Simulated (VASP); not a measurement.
Here is a VASP 6.6.1 calculation.

File INCAR:

```
SYSTEM = AgOs2
ALGO     = Normal         ! electronic algorithm
EDIFF    = 1E-7           ! SCF threshold, eV
EDIFFG   = -0.04          ! ionic threshold
ENCUT    = 600            ! plane-wave cutoff, eV
GGA      = PE             ! functional
IBRION   = 2              ! ionic algorithm
ISIF     = 3              ! what is computed and relaxed
ISMEAR   = 0              ! smearing method
LASPH    = .True.         ! aspherical terms in the spheres
LCHARG   = .False.        ! write CHGCAR
LREAL    = .False.        ! projectors in reciprocal space
LWAVE    = .False.        ! write WAVECAR
NELM     = 100            ! most SCF steps
NSW      = 90             ! ionic steps
PREC     = Accurate       ! precision mode
SIGMA    = 0.1            ! smearing width, eV
```

File KPOINTS:

```
k-points
0
Gamma
  6 6 2
  0 0 0
```

File POSCAR:

```
AgOs2
1.0
    2.9530890479      0.0000000000      0.0000000000
   -1.4765445239      2.5574501351      0.0000000000
    0.0000000000      0.0000000000     11.4863054247
Ag Os
2 4
Direct
    0.3333333333      0.6666666667      0.2500000000
    0.6666666667      0.3333333333      0.7500000000
    0.3333333333      0.6666666667      0.6275000000
    0.6666666667      0.3333333333      0.1275000000
    0.3333333333      0.6666666667      0.8725000000
    0.6666666667      0.3333333333      0.3725000000
```

Potentials or basis: VASP PAW PBE potentials, release 64 (Ag, Os).

Run with:

```bash
$ cat potpaw_PBE.64/Ag/POTCAR potpaw_PBE.64/Os/POTCAR > POTCAR
$ mpirun -np 1 vasp_std > vasp.out
```

(1) Predict the space group after relaxing (to 0.1 Å).

(2) Estimate the relaxed cell.

(3) What does it give for the relaxed volume?

## Answers

(1) P6_3/mmc (No. 194).

(2) a = 2.766 Å, b = 2.766 Å, c = 13.918 Å, α = 90.00°, β = 90.00°, γ = 120.00°.

(3) 15.37 Å³/atom.

Caveat: the k points lie up to 0.44 Å⁻¹ apart in the final cell; the highest band isn't always empty, so the run may have too few bands; a cell axis changed by over 15 % at a fixed basis, so the end point is rough.

The PBE cell relaxation behind this (6 atoms in its input) needed 34 min on one MPI rank of Intel Xeon 8259CL. The host was shared with other jobs.

Refining the calculation:

The output of the VASP run above holds a warning:

```
Your highest band is occupied at some k-points! Unless you are
performing a calculation for an insulator or semiconductor, without
unoccupied bands, you have included TOO FEW BANDS!! Please increase
the parameter NBANDS in file INCAR to ensure that the highest band
is unoccupied at all k-points. It is always recommended to include
a few unoccupied bands to accelerate the convergence of
molecular-dynamics runs (even for insulators or semiconductors),
since the presence of unoccupied bands improves wavefunction
prediction and helps to suppress 'band-crossings'.
```

With 32 bands the highest one wasn't always empty. A run without an empty band can't tell whether further states should be occupied, and if they should, its results are off.

The run was repeated with this line in the INCAR, and nothing else changed:

```
NBANDS = 45
```

The warning no longer appears.

|  | first run | second run |
| --- | --- | --- |
| relaxed volume per atom (Å³) | 15.37 | 15.37 |
| relaxed length of the first cell vector (Å) | 2.766 | 2.766 |
| relaxed length of the third cell vector (Å) | 13.918 | 13.918 |

Here the values hardly move, which could only be known by checking.

Both runs used VASP 6.6.1, the later one in a build with local bug fixes. The second took 30 min on one core of an Intel Xeon Platinum 8375C, on a shared host.
